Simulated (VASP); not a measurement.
# TiS3: input slips in a phonon run and what they do, part 3 of 3

Aim: see how common mistakes in a phonon run show up, on TiS3. The starting structure is a computed structure from the Materials Project.

VASP 6.6.1.

Results so far: reference Ag (8) 543.7 cm⁻¹; a k mesh far too coarse Ag (8) 507.5 cm⁻¹.

## 4. Modes with low precision and real-space projectors

Level of this step: LDA; plane waves and PAW (Ti_sv, S) (VASP).

A slip made on purpose: low precision and real-space projectors. Against step 2 the input has PREC = Low and LREAL = Auto (also changed: NELM).

File INCAR:

```
SYSTEM = TiS3
PREC = Low
ENCUT = 450
EDIFF = 1E-08
NELM = 60
ISMEAR = 0
SIGMA = 0.03
LREAL = Auto
ALGO = Normal
GGA = CA
NBANDS = 38
LASPH = .TRUE.
LORBIT = 11
LWAVE = .FALSE.
LCHARG = .FALSE.
KPAR = 8
IBRION = 6
NFREE = 2
POTIM = 0.015
NSW = 1
ISIF = 2
```

File POSCAR:

```
TiS3
1.0
    4.8536534374      0.0000000000     -0.0149824048
    0.0000000000      3.3408741962      0.0000000000
   -1.0557324884      0.0000000000      8.5010540830
Ti S
2 6
Direct
    0.7154603349      0.2500000000      0.3442698057
    0.2845396651      0.7500000000      0.6557301943
    0.4647920525      0.7500000000      0.1739146178
    0.5352079475      0.2500000000      0.8260853822
    0.7619937542      0.7500000000      0.5520826047
    0.2380062458      0.2500000000      0.4479173953
    0.1174615433      0.2500000000      0.8307795876
    0.8825384567      0.7500000000      0.1692204124
```

File KPOINTS:

```
Automatic mesh
0
Gamma
4 6 4
0 0 0
```

PAW data sets: Ti_sv and S (LDA family, release 64).

Launch:

```
$ mpirun -np 8 vasp_std
```

Log:

```text
[banner, memory and clock lines left out]
running    8 mpi-ranks, on    1 nodes
[...]
[... a notice as in an earlier step ...]

|                                                                             |
|               ----> ADVICE to this user running VASP <----                  |
|                                                                             |
|     You have a (more or less) 'small supercell' and for smaller cells       |
|     it is recommended to use the reciprocal-space projection scheme!        |
|     The real-space optimization is not efficient for small cells and it     |
|     is also less accurate ...                                               |
|     Therefore, set LREAL=.FALSE. in the INCAR file.                         |
|                                                                             |

 LDA part: xc-table for (Slater(with rela. corr.)+CA(PZ))
 , standard interpolation
 POSCAR, INCAR and KPOINTS ok, starting setup
[...]
entering main loop
[...]
DAV:  16    -0.538235412328E+02    0.54642E-07   -0.36586E-06  4120   0.119E-02    0.241E-03
DAV:  17    -0.538235411704E+02    0.62390E-07   -0.35867E-07  4528   0.406E-03    0.162E-03
DAV:  18    -0.538235411743E+02   -0.39208E-08   -0.37854E-08  3492   0.119E-03
   1 F= -.53823541E+02 E0= -.53823433E+02  d E =-.215943E-03
[... from here on, the cycles between the ionic steps are left out ...]
   2 F= -.53823430E+02 E0= -.53823317E+02  d E =-.226197E-03
   3 F= -.53822862E+02 E0= -.53822756E+02  d E =-.213103E-03
   5 F= -.53823186E+02 E0= -.53823093E+02  d E =-.187086E-03
   7 F= -.53821565E+02 E0= -.53821393E+02  d E =-.344450E-03
   9 F= -.53822038E+02 E0= -.53821925E+02  d E =-.226288E-03
  11 F= -.53822296E+02 E0= -.53822189E+02  d E =-.212885E-03
  13 F= -.53821637E+02 E0= -.53821528E+02  d E =-.217346E-03
  15 F= -.53821762E+02 E0= -.53821670E+02  d E =-.183575E-03
  17 F= -.53825744E+02 E0= -.53825657E+02  d E =-.174252E-03
  19 F= -.53820763E+02 E0= -.53820707E+02  d E =-.111927E-03
  21 F= -.53819047E+02 E0= -.53818938E+02  d E =-.217629E-03
  23 F= -.53822828E+02 E0= -.53822722E+02  d E =-.213213E-03
  24 F= -.53820335E+02 E0= -.53820237E+02  d E =-.195822E-03
  25 F= -.53821483E+02 E0= -.53821366E+02  d E =-.234522E-03
 Finite differences progress:
  Degree of freedom:  12/ 12
  Displacement:        2/  2
  Total:              24/ 24
```

Wall time 3.6 min (8 MPI ranks of AMD EPYC 9R45, shared host); peak memory 2.5 GiB; 26 min of CPU time.

OUTCAR, selected parts (step 4):

```text
  Total       -0.6875155      0.3512432     -0.0521054      0.0000000      0.0000000      0.3454866
  in kB       -7.9938857      4.0839773     -0.6058407      0.0000000      0.0000000      4.0170449
  external PRESSURE =      -1.5052497 kB  Pullay stress =       0.0000000 kB

 POSITION                                       TOTAL-FORCE (eV/Angst)
 -----------------------------------------------------------------------------------
      3.10914      0.83522      2.91594         0.051270      0.000000     -0.107942
      0.68878      2.50566      5.57013        -0.030237      0.000000      0.023647
      2.07233      2.50566      1.47149         0.020779      0.000000     -0.270677
      1.72559      0.83522      7.01458        -0.038472      0.000000      0.278477
      3.11560      2.50566      4.68187         0.129229      0.000000      0.341078
      0.68232      0.83522      3.80420        -0.152052      0.000000     -0.377801
     -0.30696      0.83522      7.04574         0.054847      0.000000      0.150785
      4.10488      2.50566      1.42533        -0.035365      0.000000     -0.037567
 -----------------------------------------------------------------------------------
    total drift:                                0.086090      0.000000      0.054581

  FREE ENERGIE OF THE ION-ELECTRON SYSTEM (eV)
  ---------------------------------------------------
  free  energy   TOTEN  =       -53.8214831887 eV

  energy  without entropy=      -53.8212486663  energy(sigma->0) =      -53.82136593

[... 2 parts as in an earlier step ...]

[... 1 further part left out ...]
[key lines of the parts left out:]
E-fermi :   6.5393
```

Three frequencies should lie near zero, those of the translations, and here fewer than three do (the smallest in size are -43.3, -79.7 and 92.5 cm⁻¹), so no mode of this run is used. As printed, the frequencies run from -473.4 to 570.1 cm⁻¹, imaginary ones as negative numbers.

## 5. Modes with a loose electronic threshold

A slip made on purpose: a loose electronic threshold. Against step 2 the input has EDIFF = 1E-04 (also changed: NELM).

INCAR, as its differences from that of step 4:

```diff
@@ -1,5 +1,5 @@
 SYSTEM = TiS3
-PREC = Low
+PREC = Accurate
 ENCUT = 450
-EDIFF = 1E-08
+EDIFF = 1E-04
 NELM = 60
@@ -7,3 +7,3 @@
 SIGMA = 0.03
-LREAL = Auto
+LREAL = .FALSE.
 ALGO = Normal
```

POSCAR is that of step 4.

KPOINTS is that of step 4.

Launch:

```
$ mpirun -np 8 vasp_std
```

Log:

```text
[banner, memory and clock lines left out]
running    8 mpi-ranks, on    1 nodes
[...]
[... a notice as in an earlier step ...]

 LDA part: xc-table for (Slater(with rela. corr.)+CA(PZ))
 , standard interpolation
 POSCAR, INCAR and KPOINTS ok, starting setup
[...]
entering main loop
       N       E                     dE             d eps       ncg     rms          rms(c)
[... 11 cycles as in an earlier step ...]
DAV:  12    -0.538965124815E+02    0.87921E-03   -0.35900E-03  4194   0.401E-01    0.790E-02
DAV:  13    -0.538965127832E+02   -0.30177E-06   -0.51529E-04  3440   0.111E-01
   1 F= -.53896513E+02 E0= -.53896412E+02  d E =-.201223E-03
[... from here on, the cycles between the ionic steps are left out ...]
   2 F= -.53895071E+02 E0= -.53894953E+02  d E =-.235419E-03
   3 F= -.53895058E+02 E0= -.53894951E+02  d E =-.213113E-03
   5 F= -.53895629E+02 E0= -.53895531E+02  d E =-.197397E-03
   7 F= -.53894486E+02 E0= -.53894313E+02  d E =-.346422E-03
   9 F= -.53894462E+02 E0= -.53894348E+02  d E =-.229517E-03
  11 F= -.53896213E+02 E0= -.53896107E+02  d E =-.212002E-03
  13 F= -.53895930E+02 E0= -.53895819E+02  d E =-.223601E-03
  15 F= -.53895625E+02 E0= -.53895527E+02  d E =-.197568E-03
  17 F= -.53896347E+02 E0= -.53896258E+02  d E =-.178834E-03
  19 F= -.53895072E+02 E0= -.53895016E+02  d E =-.110707E-03
  21 F= -.53894484E+02 E0= -.53894374E+02  d E =-.220688E-03
  23 F= -.53896247E+02 E0= -.53896140E+02  d E =-.212664E-03
  24 F= -.53895965E+02 E0= -.53895866E+02  d E =-.197833E-03
  25 F= -.53895968E+02 E0= -.53895855E+02  d E =-.226969E-03
 Finite differences progress:
  Degree of freedom:  12/ 12
  Displacement:        2/  2
  Total:              24/ 24
```

Wall time 2.6 min (8 MPI ranks); peak memory 3.2 GiB; 19 min of CPU time.

OUTCAR, selected parts (step 5):

```text
  Total        0.0082775      0.0446053      0.1004724      0.0000000      0.0000000     -0.0524225
  in kB        0.0962438      0.5186352      1.1682140      0.0000000      0.0000000     -0.6095267
  external PRESSURE =       0.5943643 kB  Pullay stress =       0.0000000 kB

 POSITION                                       TOTAL-FORCE (eV/Angst)
 -----------------------------------------------------------------------------------
      3.10914      0.83522      2.91594         0.000953      0.000000     -0.003396
      0.68878      2.50566      5.57013         0.039287      0.000000     -0.067565
      2.07233      2.50566      1.47149        -0.000887      0.000000     -0.004804
      1.72559      0.83522      7.01458         0.005817      0.000000      0.024275
      3.11560      2.50566      4.68187        -0.001000      0.000000     -0.007130
      0.68232      0.83522      3.80420         0.000713      0.000000     -0.015963
     -0.30696      0.83522      7.04574        -0.046406      0.000000      0.078389
      4.10488      2.50566      1.42533         0.001522      0.000000     -0.003807
 -----------------------------------------------------------------------------------
    total drift:                               -0.003638      0.000963      0.006500

  FREE ENERGIE OF THE ION-ELECTRON SYSTEM (eV)
  ---------------------------------------------------
  free  energy   TOTEN  =       -53.8959680169 eV

  energy  without entropy=      -53.8957410481  energy(sigma->0) =      -53.89585453

[... 2 parts as in an earlier step ...]

[... 1 further part left out ...]
[key lines of the parts left out:]
E-fermi :   6.5396
```

With a loose electronic threshold the modes are at the top Ag (8) 543.5, Bu (6) 540.9 cm⁻¹, at the bottom Ag (1) 75.4, Bg (1) -128.9 cm⁻¹, with 17 more of the listed ones between; the largest shift is -20.2 cm⁻¹, in Bg (1), from the reference. Imaginary, given as negative numbers: Bg (1).

## 6. Modes with one-sided displacements

A slip made on purpose: one-sided displacements. Against step 2 the input has NFREE = 1 (also changed: NELM).

INCAR, as its differences from that of step 5:

```diff
@@ -3,3 +3,3 @@
 ENCUT = 450
-EDIFF = 1E-04
+EDIFF = 1E-08
 NELM = 60
@@ -17,3 +17,3 @@
 IBRION = 6
-NFREE = 2
+NFREE = 1
 POTIM = 0.015
```

POSCAR is that of step 5.

KPOINTS is that of step 5.

Launch:

```
$ mpirun -np 8 vasp_std
```

Log:

```text
[... set-up lines as in an earlier step ...]
 entering main loop
       N       E                     dE             d eps       ncg     rms          rms(c)
[... 18 cycles as in an earlier step ...]
   1 F= -.53896504E+02 E0= -.53896396E+02  d E =-.215421E-03
[... from here on, the cycles between the ionic steps are left out ...]
   2 F= -.53895057E+02 E0= -.53894944E+02  d E =-.225992E-03
   3 F= -.53895566E+02 E0= -.53895472E+02  d E =-.186404E-03
   4 F= -.53894497E+02 E0= -.53894457E+02  d E =-.817414E-04
   5 F= -.53894356E+02 E0= -.53894254E+02  d E =-.204372E-03
   6 F= -.53896207E+02 E0= -.53896101E+02  d E =-.212363E-03
   7 F= -.53895899E+02 E0= -.53895793E+02  d E =-.212378E-03
   8 F= -.53895609E+02 E0= -.53895491E+02  d E =-.235199E-03
   9 F= -.53896287E+02 E0= -.53896200E+02  d E =-.174491E-03
  10 F= -.53895146E+02 E0= -.53894986E+02  d E =-.319791E-03
  11 F= -.53894386E+02 E0= -.53894280E+02  d E =-.213595E-03
  12 F= -.53896241E+02 E0= -.53896135E+02  d E =-.212712E-03
  13 F= -.53895937E+02 E0= -.53895840E+02  d E =-.195288E-03
 Finite differences progress:
  Degree of freedom:  12/ 12
  Displacement:        1/  1
  Total:              12/ 12
```

The job ended after 2.8 min (8 MPI ranks; peak memory 3 GiB).

OUTCAR, selected parts (step 6):

```text
  Total       -0.0718367     -0.0653943     -0.1579791      0.0000000      0.0000000      0.0599424
  in kB       -0.8352600     -0.7603533     -1.8368562      0.0000000      0.0000000      0.6969628
  external PRESSURE =      -1.1441565 kB  Pullay stress =       0.0000000 kB

 POSITION                                       TOTAL-FORCE (eV/Angst)
 -----------------------------------------------------------------------------------
      3.10914      0.83522      2.91594        -0.000687      0.000000      0.005091
      0.68878      2.50566      5.57013        -0.040439      0.000000      0.063968
      2.07233      2.50566      1.47149        -0.000176      0.000000      0.001245
      1.72559      0.83522      7.01458        -0.004720      0.000000     -0.021980
      3.11560      2.50566      4.68187         0.001310      0.000000      0.010792
      0.68232      0.83522      3.80420         0.000083      0.000000      0.011797
     -0.30696      0.83522      7.07574         0.044806      0.000000     -0.074278
      4.10488      2.50566      1.42533        -0.000178      0.000000      0.003366
 -----------------------------------------------------------------------------------
    total drift:                                0.000001     -0.000315     -0.000023

  FREE ENERGIE OF THE ION-ELECTRON SYSTEM (eV)
  ---------------------------------------------------
  free  energy   TOTEN  =       -53.8959373710 eV

  energy  without entropy=      -53.8957420833  energy(sigma->0) =      -53.89583973

[... 2 parts as in an earlier step ...]

[... 1 further part left out ...]
[key lines of the parts left out:]
E-fermi :   6.5367
```

With one-sided displacements the modes are at the top Ag (8) 553.2, Bu (6) 549.6 cm⁻¹, at the bottom Ag (1) 77.5, Bg (1) -108.7 cm⁻¹, with 17 more of the listed ones between; the largest shift is +9.5 cm⁻¹, in Ag (8), from the reference. Imaginary, given as negative numbers: Bg (1).

## 7. The runs compared

```
                                    run                 ended  Ag (8)  Bu (6)  Bu (5)  Ag (7)  Au (1)  Bu (1)  Ag (1)   Bg (1)  imaginary modes, each partner counted  core minutes
                              reference             converged   543.7   540.1   405.5   358.8    88.8    87.4    78.5   -108.7                                      1          42.8
                a k mesh far too coarse             converged   507.5   501.8   313.7   311.9  -487.3  -224.7  -266.7  -1023.0                                     10          2.93
low precision and real-space projectors  finished, not usable       -       -       -       -       -       -       -        -                                      -          28.7
           a loose electronic threshold             converged   543.5   540.9   405.2   358.1    87.0    89.3    75.4   -128.9                                      1          21.1
                one-sided displacements             converged   553.2   549.6   405.1   358.8    88.8    87.3    77.5   -108.7                                      1          22.4
```

Modes are in cm⁻¹, degenerate ones as one, matched between runs by symmetry and order. A number in brackets counts the listed modes of one symmetry from the lowest. The symmetry labels come from an automatic analysis and can be wrong where levels nearly coincide. Between the highest four and the lowest four, 13 more are left out. Core minutes are wall time times ranks of the run shown, on a shared host.

## 8. What came out

| Item | Value |
| --- | --- |
| Ag (8), reference | 543.7 cm⁻¹ |
| Bg (1), reference | -108.7 cm⁻¹ |
| Ag (8), a k mesh far too coarse | 507.5 cm⁻¹ |
| Bg (1), a k mesh far too coarse | -1023.0 cm⁻¹ |
| Ag (8), a loose electronic threshold | 543.5 cm⁻¹ |
| Bg (1), a loose electronic threshold | -128.9 cm⁻¹ |
| Ag (8), one-sided displacements | 553.2 cm⁻¹ |
| Bg (1), one-sided displacements | -108.7 cm⁻¹ |
| run with low precision and real-space projectors | finished, not usable |

**Reading.** Finished, but so rough that the translations don't all come out near zero: low precision and real-space projectors. Finished, but with signs in the output that stand out against the reference: a k mesh far too coarse, with modes off by up to -914 cm⁻¹, in Bg (1) (signs: a pressure of 16.1 GPa on the undisplaced cell, forces of up to 3.08 eV/Å on the undisplaced atoms and more imaginary modes); a loose electronic threshold, with modes off by up to -20 cm⁻¹, in Bg (1) (signs: a translation at -6 cm⁻¹ instead of zero); one-sided displacements, with modes off by up to +10 cm⁻¹, in Ag (8) (signs: a translation at -2 cm⁻¹ instead of zero). The frequencies are harmonic, and the splitting of polar modes by their long-range field is left out. Further runs on this material are not shown.

## Rerun: too coarse a k mesh for the modes

The run discussed here is shown in an earlier part, not in this one.

The reference modes, of the phonon run of TiS3 at LDA with a 4×6×4 mesh, ENCUT = 450, PREC = Accurate, EDIFF = 1e-08 and a volume of 17.22 Å³ an atom, come from a 4×6×4 mesh. Force constants can need a much denser mesh than the energy does, above all for a soft mode, which is a small difference of large terms, or where a displacement moves states near the Fermi level. VASP doesn't warn of that.

Below, "first run" is the phonon run of TiS3 at LDA with a 4×6×4 mesh, ENCUT = 450, PREC = Accurate, EDIFF = 1e-08 and a volume of 17.22 Å³ an atom, whose input and log are not printed here. The reruns have denser meshes. Changes from the first run's INCAR to the rerun's:

```diff
-KPAR = 8
```

The rerun's KPOINTS:

```
Automatic mesh
0
Gamma
20 26 12
0 0 0
```

KPAR sets how the ranks divide the work, and VASP may round the number of bands up to suit it. The runs side by side (optical modes are numbered from each first run's own lowest and followed by their patterns; imaginary ones are negative):

| run | k mesh | optical mode 1 (cm⁻¹) | optical mode 5 (cm⁻¹) | optical mode 11 (cm⁻¹) | wall time |
| --- | --- | --- | --- | --- | --- |
| first run | 4×6×4 | -108.7 | 96.0 | 270.0 | 5.4 min on 8 ranks |
| the same again | 4×6×4 | -108.7 | 96.0 | 270.0 | 5.2 min on 8 ranks |
| test | 6×8×4 | 80.8 | 101.9 | 276.7 | 8.5 min on 8 ranks |
| test | 8×10×4 | 112.9 | 101.0 | 279.5 | 22 min on 8 ranks |
| test | 10×12×6 | 144.9 | 103.2 | 280.6 | 39 min on 16 ranks |
| test | 12×16×6 | 155.5 | 104.4 | 281.4 | 1.7 h on 16 ranks |
| test | 14×18×8 | 158.0 | 104.5 | 281.5 | 68 min on 32 ranks |
| test | 16×22×10 | 160.3 | 104.7 | 281.6 | 5.6 h on 32 ranks |
| rerun | 20×26×12 | 161.2 | 104.7 | 281.6 | 5.1 h on 8 ranks |

The series hasn't fully settled: over its last three rows optical mode 1 still varies by 3.3 cm⁻¹, so the rerun is uncertain by about that much. The first run was on 8 MPI ranks of AMD EPYC 9R45 (Zen 5), shared host. The later ones used another build of VASP 6.6.1, on AMD EPYC (Zen 3, Zen 4 and Zen 5) in virtual machines on shared hosts, so their times compare only roughly.

Optical mode 1 goes from -108.7 to 161.2 cm⁻¹, optical mode 5 goes from 96.0 to 104.7 cm⁻¹ (+9.0 %) and optical mode 11 goes from 270.0 to 281.6 cm⁻¹ (+4.3 %). The rerun is the best estimate, in place of the reference's values. Runs above that weren't repeated still carry their own mesh's error, and shouldn't be taken as converged. No mode is imaginary any more, so the instability came from the mesh.

[Lines on the potential files, build, host, timing and source positions are cut from VASP's logs without a mark.]

[Logs are printed without paths, hosts, clocks, repeated set-up lines and the standing remarks that a program may print on its own settings, such as how far it seeks lower states.]

[Hosts, paths, dates, database ids (printed as entryN), source tags and the programs' standing remarks are cut or masked in the printed files.]
